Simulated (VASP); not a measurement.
# glycol on the (1 0 0) face of ZrC, part 2 of 12

Aim: how strongly glycol binds to the (1 0 0) face of ZrC, and how it shifts the vacuum level. The molecule starts over a bridge site, upright. The start is a cell from a database of measured crystal structures.

VASP 6.6.1, plane waves and PAW; the level of theory is named at each step.

So far: The starting structure; Relaxing the slab.

## Step 2: Relaxing the slab (continued)

Level of this step: PBEsol; plane waves and PAW (Zr_sv, C) (VASP).

From OUTCAR (step 2):

```text
ion  position               nearest neighbor table
   1  0.500  0.500  0.291-  17 2.35  14 2.35  15 2.35  16 2.35  13 2.35   6 3.32   7 3.32   8 3.32
                             5 3.32   3 3.32   2 3.32   2 3.32   3 3.32
   2  0.500  0.000  0.291-  18 2.35  14 2.35  15 2.35  16 2.35  13 2.35   6 3.32   7 3.32   8 3.32
                             5 3.32   4 3.32   1 3.32   1 3.32   4 3.32
   3  0.000  0.500  0.291-  19 2.35  14 2.35  15 2.35  16 2.35  13 2.35   6 3.32   7 3.32   8 3.32
                             5 3.32   4 3.32   1 3.32   4 3.32   1 3.32
   4  0.000  0.000  0.291-  20 2.35  14 2.35  15 2.35  16 2.35  13 2.35   6 3.32   7 3.32   8 3.32
                             5 3.32   3 3.32   2 3.32   3 3.32   2 3.32
   5  0.750  0.750  0.380-  16 2.35  17 2.35  18 2.35  19 2.35  20 2.35  21 2.35   3 3.32   4 3.32
                             1 3.32   2 3.32   6 3.32   7 3.32   6 3.32   7 3.32   9 3.32  10 3.32
   6  0.750  0.250  0.380-  15 2.35  17 2.35  18 2.35  19 2.35  20 2.35  22 2.35   3 3.32   4 3.32
                             1 3.32   2 3.32   5 3.32   8 3.32   5 3.32   8 3.32   9 3.32  10 3.32
   7  0.250  0.750  0.380-  14 2.35  17 2.35  18 2.35  19 2.35  20 2.35  23 2.35   3 3.32   4 3.32
                             1 3.32   2 3.32   5 3.32   8 3.32   8 3.32   5 3.32   9 3.32  10 3.32
   8  0.250  0.250  0.380-  13 2.35  17 2.35  18 2.35  19 2.35  20 2.35  24 2.35   3 3.32   4 3.32
                             1 3.32   2 3.32   6 3.32   7 3.32   7 3.32   6 3.32   9 3.32  10 3.32
   9  0.000  0.000  0.469-  21 2.35  22 2.35  23 2.35  24 2.35  20 2.35  11 3.32  10 3.32  10 3.32
                            11 3.32   6 3.32   7 3.32   8 3.32   5 3.32
  10  0.000  0.500  0.469-  21 2.35  22 2.35  23 2.35  24 2.35  19 2.35  12 3.32   9 3.32   9 3.32
                            12 3.32   6 3.32   7 3.32   8 3.32   5 3.32
  11  0.500  0.000  0.469-  21 2.35  22 2.35  23 2.35  24 2.35  18 2.35  12 3.32   9 3.32  12 3.32
                             9 3.32   6 3.32   7 3.32   8 3.32   5 3.32
  12  0.500  0.500  0.469-  21 2.35  22 2.35  23 2.35  24 2.35  17 2.35  11 3.32  10 3.32  11 3.32
                            10 3.32   6 3.32   7 3.32   8 3.32   5 3.32
  13  0.250  0.250  0.291-   8 2.35   2 2.35   3 2.35   4 2.35   1 2.35
  14  0.250  0.750  0.291-   7 2.35   2 2.35   3 2.35   4 2.35   1 2.35
  15  0.750  0.250  0.291-   6 2.35   2 2.35   3 2.35   4 2.35   1 2.35
  16  0.750  0.750  0.291-   5 2.35   2 2.35   3 2.35   4 2.35   1 2.35
  17  0.500  0.500  0.380-   1 2.35   5 2.35   6 2.35   7 2.35   8 2.35  12 2.35
  18  0.500  0.000  0.380-   2 2.35   5 2.35   6 2.35   7 2.35   8 2.35  11 2.35
  19  0.000  0.500  0.380-   3 2.35   5 2.35   6 2.35   7 2.35   8 2.35  10 2.35
  20  0.000  0.000  0.380-   4 2.35   5 2.35   6 2.35   7 2.35   8 2.35   9 2.35
  21  0.750  0.750  0.469-   9 2.35  10 2.35  11 2.35  12 2.35   5 2.35
  22  0.750  0.250  0.469-   9 2.35  10 2.35  11 2.35  12 2.35   6 2.35
  23  0.250  0.750  0.469-   9 2.35  10 2.35  11 2.35  12 2.35   7 2.35
  24  0.250  0.250  0.469-   9 2.35  10 2.35  11 2.35  12 2.35   8 2.35

  LATTYP: Found a simple tetragonal cell.
 ALAT       =     6.6473977128
 C/A-ratio  =     3.9661565531

 Subroutine GETGRP returns: Found 16 space group operations
 (whereof  8 operations were pure point group operations)

The static configuration has the point symmetry C_4v.
 The point group associated with its full space group is D_4h.

 Found      3 irreducible k-points:

   k-points           NKPTS =      3   k-points in BZ     NKDIM =      3   number of bands    NBANDS=    120

   dimension x,y,z NGX =    36 NGY =   36 NGZ =  140
   dimension x,y,z NGXF=    72 NGYF=   72 NGZF=  280

   ENCUT  =  400.0 eV  29.40 Ry    5.42 a.u.  10.84 10.84 42.99*2*pi/ulx,y,z

   NELECT =     192.0000    total number of electrons

 k-points in reciprocal lattice and weights: Automatic mesh
   0.00000000  0.00000000  0.00000000       0.111
   0.33333333  0.00000000  0.00000000       0.444
   0.33333333  0.33333333  0.00000000       0.444

 dipolmoment           0.000000      0.000000      0.037691 electrons x Angstroem

 average (electrostatic) potential at core
       1 -83.0308       2 -83.0308       3 -83.0308       4 -83.0308       5 -82.5622
       6 -82.5622       7 -82.5622       8 -82.5622       9 -82.9449      10 -82.9449
      11 -82.9449      12 -82.9449      13 -53.8215      14 -53.8215      15 -53.8215
      16 -53.8215      17 -53.7729      18 -53.7729      19 -53.7729      20 -53.7729
      21 -53.7832      22 -53.7832      23 -53.7832      24 -53.7832

 E-fermi :  -0.1603

 k-point     1 :       0.0000    0.0000    0.0000
  band No.  band energies     occupation
    ...
     93      -0.4547      2.00000
     94      -0.1889      1.81309
     95      -0.1889      1.81309
     96      -0.1661      1.19372
     97      -0.1661      1.19372
     98       0.3574     -0.00000
     99       0.5876     -0.00000
    100       0.7725     -0.00000
    101       0.7725     -0.00000
    102       1.2217      0.00000
    ...

 k-point     2 :       0.3333    0.0000    0.0000
  band No.  band energies     occupation
    ...
     92      -1.2630      2.00000
     93      -1.1167      2.00000
     94      -1.1067      2.00000
     95      -1.0219      2.00000
     96      -0.6316      2.00000
     97      -0.0397     -0.00340
     98       0.6016     -0.00000
     99       0.9381      0.00000
    100       1.1452      0.00000
    101       1.2666      0.00000
    ...

 k-point     3 :       0.3333    0.3333    0.0000
  band No.  band energies     occupation
    ...
     92      -1.4578      2.00000
     93      -1.4378      2.00000
     94      -1.2437      2.00000
     95      -0.9086      2.00000
     96      -0.7987      2.00000
     97       0.0258     -0.00000
     98       0.7774     -0.00000
     99       0.7774     -0.00000
    100       0.8234     -0.00000
    101       1.6163      0.00000
    ...

  Total      -20.9596813    -20.9596813     -2.9378232      0.0000000      0.0000000      0.0000000
  in kB      -28.8250729    -28.8250729     -4.0402794      0.0000000      0.0000000      0.0000000
  external PRESSURE =     -20.5634751 kB  Pullay stress =       0.0000000 kB

  energy-cutoff  :      400.00
  volume of cell :     1165.00
      direct lattice vectors                 reciprocal lattice vectors
     6.647397713  0.000000000  0.000000000     0.150434808  0.000000000  0.000000000
     0.000000000  6.647397713  0.000000000     0.000000000  0.150434808  0.000000000
     0.000000000  0.000000000 26.364620000     0.000000000  0.000000000  0.037929619

 POSITION                                       TOTAL-FORCE (eV/Angst)
 -----------------------------------------------------------------------------------
      3.32370      3.32370      7.66000        -0.000000      0.000000      0.406222
      3.32370      0.00000      7.66000         0.000000     -0.000000      0.406222
      0.00000      3.32370      7.66000         0.000000     -0.000000      0.406222
      0.00000      0.00000      7.66000         0.000000      0.000000      0.406222
      4.98555      4.98555      9.91885         0.000000      0.000000     -0.019536
      4.98555      1.66185      9.91885         0.000000      0.000000     -0.019536
      1.66185      4.98555      9.91885         0.000000      0.000000     -0.019536
      1.66185      1.66185      9.91885         0.000000     -0.000000     -0.019536
      0.00000      0.00000     12.15720        -0.000000      0.000000     -0.025628
      6.64740      3.32370     12.15720         0.000000      0.000000     -0.025628
      3.32370      0.00000     12.15720        -0.000000     -0.000000     -0.025628
      3.32370      3.32370     12.15720         0.000000     -0.000000     -0.025628
      1.66185      1.66185      7.66000        -0.000000     -0.000000     -0.355979
      1.66185      4.98555      7.66000        -0.000000      0.000000     -0.355979
      4.98555      1.66185      7.66000        -0.000000     -0.000000     -0.355979
      4.98555      4.98555      7.66000        -0.000000      0.000000     -0.355979
      3.32370      3.32370      9.91288        -0.000000     -0.000000     -0.005770
      3.32370      0.00000      9.91288        -0.000000     -0.000000     -0.005770
      0.00000      3.32370      9.91288        -0.000000      0.000000     -0.005770
      0.00000      0.00000      9.91288         0.000000     -0.000000     -0.005770
      4.98555      4.98555     12.20320        -0.000000     -0.000000      0.000692
      4.98555      1.66185     12.20320         0.000000     -0.000000      0.000692
      1.66185      4.98555     12.20320        -0.000000     -0.000000      0.000692
      1.66185      1.66185     12.20320        -0.000000      0.000000      0.000692
 -----------------------------------------------------------------------------------
    total drift:                                0.000000      0.000000      0.044779

  FREE ENERGIE OF THE ION-ELECTRON SYSTEM (eV)
  ---------------------------------------------------
  free  energy   TOTEN  =      -236.6109726426 eV

  energy  without entropy=     -236.6073729169  energy(sigma->0) =     -236.60977273

 reached required accuracy - stopping structural energy minimisation

 vacuum level on the upper side and lower side of the slab         3.508         3.311

 total charge
# of ion       s       p       d       tot
------------------------------------------
    1        2.175   6.016   1.630   9.821
    2        2.175   6.016   1.630   9.821
    3        2.175   6.016   1.630   9.821
    4        2.175   6.016   1.630   9.821
    5        2.185   6.051   1.671   9.907
    6        2.185   6.051   1.671   9.907
    7        2.185   6.051   1.671   9.907
    8        2.185   6.051   1.671   9.907
    9        2.176   6.018   1.632   9.827
   10        2.176   6.018   1.632   9.827
   11        2.176   6.018   1.632   9.827
   12        2.176   6.018   1.632   9.827
   13        0.888   1.429   0.000   2.317
   14        0.888   1.429   0.000   2.317
   15        0.888   1.429   0.000   2.317
   16        0.888   1.429   0.000   2.317
   17        0.878   1.510   0.000   2.387
   18        0.878   1.510   0.000   2.387
   19        0.878   1.510   0.000   2.387
   20        0.878   1.510   0.000   2.387
   21        0.888   1.423   0.000   2.311
   22        0.888   1.423   0.000   2.311
   23        0.888   1.423   0.000   2.311
   24        0.888   1.423   0.000   2.311
--------------------------------------------------
tot         36.758  89.790  19.733 146.281
```

CONTCAR:

```
ZrC
    1.000000000000000
     6.6473977128000001    0.0000000000000000    0.0000000000000000
     0.0000000000000000    6.6473977128000001    0.0000000000000000
     0.0000000000000000    0.0000000000000000   26.3646199999999986
  Zr              C
    12    12
Selective dynamics
Direct
     0.5000000000000000    0.5000000000000000    0.2905408800000018   F   F   F
     0.5000000000000000    0.0000000000000000    0.2905408800000018   F   F   F
     0.0000000000000000    0.5000000000000000    0.2905408800000018   F   F   F
     0.0000000000000000    0.0000000000000000    0.2905408800000018   F   F   F
     0.7500000000000000    0.7500000000000000    0.3762181545363241   T   T   T
     0.7500000000000000    0.2500000000000000    0.3762181545363241   T   T   T
     0.2500000000000000    0.7500000000000000    0.3762181545363241   T   T   T
     0.2500000000000000    0.2500000000000000    0.3762181545363241   T   T   T
     0.0000000000000000    0.0000000000000000    0.4611178665803647   T   T   T
     1.0000000000000000    0.5000000000000000    0.4611178665803647   T   T   T
     0.5000000000000000    0.0000000000000000    0.4611178665803647   T   T   T
     0.5000000000000000    0.5000000000000000    0.4611178665803647   T   T   T
     0.2500000000000000    0.2500000000000000    0.2905408800000018   F   F   F
     0.2500000000000000    0.7500000000000000    0.2905408800000018   F   F   F
     0.7500000000000000    0.2500000000000000    0.2905408800000018   F   F   F
     0.7500000000000000    0.7500000000000000    0.2905408800000018   F   F   F
     0.5000000000000000    0.5000000000000000    0.3759915840913824   T   T   T
     0.5000000000000000    0.0000000000000000    0.3759915840913824   T   T   T
     0.0000000000000000    0.5000000000000000    0.3759915840913824   T   T   T
     0.0000000000000000    0.0000000000000000    0.3759915840913824   T   T   T
     0.7500000000000000    0.7500000000000000    0.4628627604981378   T   T   T
     0.7500000000000000    0.2500000000000000    0.4628627604981378   T   T   T
     0.2500000000000000    0.7500000000000000    0.4628627604981378   T   T   T
     0.2500000000000000    0.2500000000000000    0.4628627604981378   T   T   T
```

The PAW data sets were made with PBE, which is usual practice but a small mismatch for other functionals. The run keeps the 8 symmetry operations of its start, so it cannot find a distortion of lower symmetry.

Step by step:

```
step  energy less that of the first step (eV)  largest force (eV/Å)
   1                                   0.0000                1.3494
   2                                  -0.2105                0.6616
   3                                  -0.2617                0.4779
   4                                  -0.2624                0.4375
   5                                  -0.3288                0.3760
   6                                  -0.4717                0.2683
   7                                  -0.4554                0.8201
   8                                  -0.5228                0.3338
   9                                  -0.5430                0.2953
  10                                  -0.5479                0.1368
  11                                  -0.5527                0.0581
  12                                  -0.5527                0.0408
  13                                  -0.5533                0.0256
```

The atoms that moved most (Å):

```
atom     dx     dy      dz  length
Zr12  0.000  0.000  -0.203   0.203
Zr11  0.000  0.000  -0.203   0.203
Zr10  0.000  0.000  -0.203   0.203
 Zr9  0.000  0.000  -0.203   0.203
 C21  0.000  0.000  -0.157   0.157
 C22  0.000  0.000  -0.157   0.157
 C23  0.000  0.000  -0.157   0.157
 C24  0.000  0.000  -0.157   0.157
```

Final coordinates:

```cif
data_structure
_symmetry_space_group_name_H-M 'P 1'
_symmetry_Int_Tables_number 1
_cell_length_a 6.6474
_cell_length_b 6.6474
_cell_length_c 26.3646
_cell_angle_alpha 90.000
_cell_angle_beta 90.000
_cell_angle_gamma 90.000
_cell_volume 1165.00
loop_
_atom_site_label
_atom_site_type_symbol
_atom_site_fract_x
_atom_site_fract_y
_atom_site_fract_z
_atom_site_occupancy
Zr1 Zr 0.50000 0.50000 0.29054 1
Zr2 Zr 0.50000 0.00000 0.29054 1
Zr3 Zr 0.00000 0.50000 0.29054 1
Zr4 Zr 0.00000 0.00000 0.29054 1
Zr5 Zr 0.75000 0.75000 0.37622 1
Zr6 Zr 0.75000 0.25000 0.37622 1
Zr7 Zr 0.25000 0.75000 0.37622 1
Zr8 Zr 0.25000 0.25000 0.37622 1
Zr9 Zr 0.00000 0.00000 0.46112 1
Zr10 Zr 0.00000 0.50000 0.46112 1
Zr11 Zr 0.50000 0.00000 0.46112 1
Zr12 Zr 0.50000 0.50000 0.46112 1
C13 C 0.25000 0.25000 0.29054 1
C14 C 0.25000 0.75000 0.29054 1
C15 C 0.75000 0.25000 0.29054 1
C16 C 0.75000 0.75000 0.29054 1
C17 C 0.50000 0.50000 0.37599 1
C18 C 0.50000 0.00000 0.37599 1
C19 C 0.00000 0.50000 0.37599 1
C20 C 0.00000 0.00000 0.37599 1
C21 C 0.75000 0.75000 0.46286 1
C22 C 0.75000 0.25000 0.46286 1
C23 C 0.25000 0.75000 0.46286 1
C24 C 0.25000 0.25000 0.46286 1
```

Numbers from this step:

- electronic steps: 205
- electrons: 192
- free energy (TOTEN): -236.6110 eV
- energy at zero smearing: -236.6098 eV
- Fermi energy: -0.1603 eV
- metallic: yes
- dipole moment: 0, 0, 0.03769 e·Å

The run ended after 13 ionic steps, 0.553 eV below its first step, once the forces on the free atoms met EDIFFG = -0.03.

VASP counts the dipole in electrons times Å, so a positive number points the physical dipole along −c.

Measured cost of this study's runs, whether or not they are used above (VASP, cutoff 400 eV), all on 1 × NVIDIA H100 80GB HBM3 (shared with other runs) with 1 MPI rank × 5 threads of AMD EPYC 7R13 (Zen 3), shared host:

| run | level | formula | atoms | k-mesh | runs | wall time |
| --- | --- | --- | --- | --- | --- | --- |
| relaxation of atoms | PBEsol | ZrC; H3CO | 10 to 24 | 1×1×1 to 3×3×1 | 2 | 2.2 to 8.3 min each |
| SCF and DOS | PBEsol | ZrC; Zr6H3C7O | 24 to 34 | 3×3×1 | 2 | 86 s to 1.9 min each |
| SCF | PBE | Zr6H3C7O; ZrC; H3CO | 10 to 34 | 1×1×1 to 3×3×1 | 3 | 13 to 72 s each |
| SCF | PBE+D3(BJ) | Zr6H3C7O; ZrC; H3CO | 10 to 34 | 1×1×1 to 3×3×1 | 3 | 13 to 72 s each |
| SCF | RPBE | Zr6H3C7O; ZrC; H3CO | 10 to 34 | 1×1×1 to 3×3×1 | 3 | 16 to 73 s each |
| SCF | optB86b-vdW | Zr6H3C7O; ZrC; H3CO | 10 to 34 | 1×1×1 to 3×3×1 | 3 | 19 to 80 s each |

Unfinished runs aren't counted, among them the first leg of a relaxation that had to be continued: 3.6 min for H3CO.

(Continued in part 3 of 12.)

[Lines on the potential files, build, host, timing and source positions are cut from VASP's logs without a mark.]

[Logs are printed without paths, hosts, clocks, repeated set-up lines and the standing remarks that a program may print on its own settings, such as how far it seeks lower states.]

[Hosts, paths, dates, database ids (printed as entryN), source tags and the programs' standing remarks are cut or masked in the printed files.]

[Runs that stopped without an error message from VASP are left out.]

[In band tables of VASP the shares of atoms and orbitals are scaled to a sum of 1 inside the atoms' spheres.]
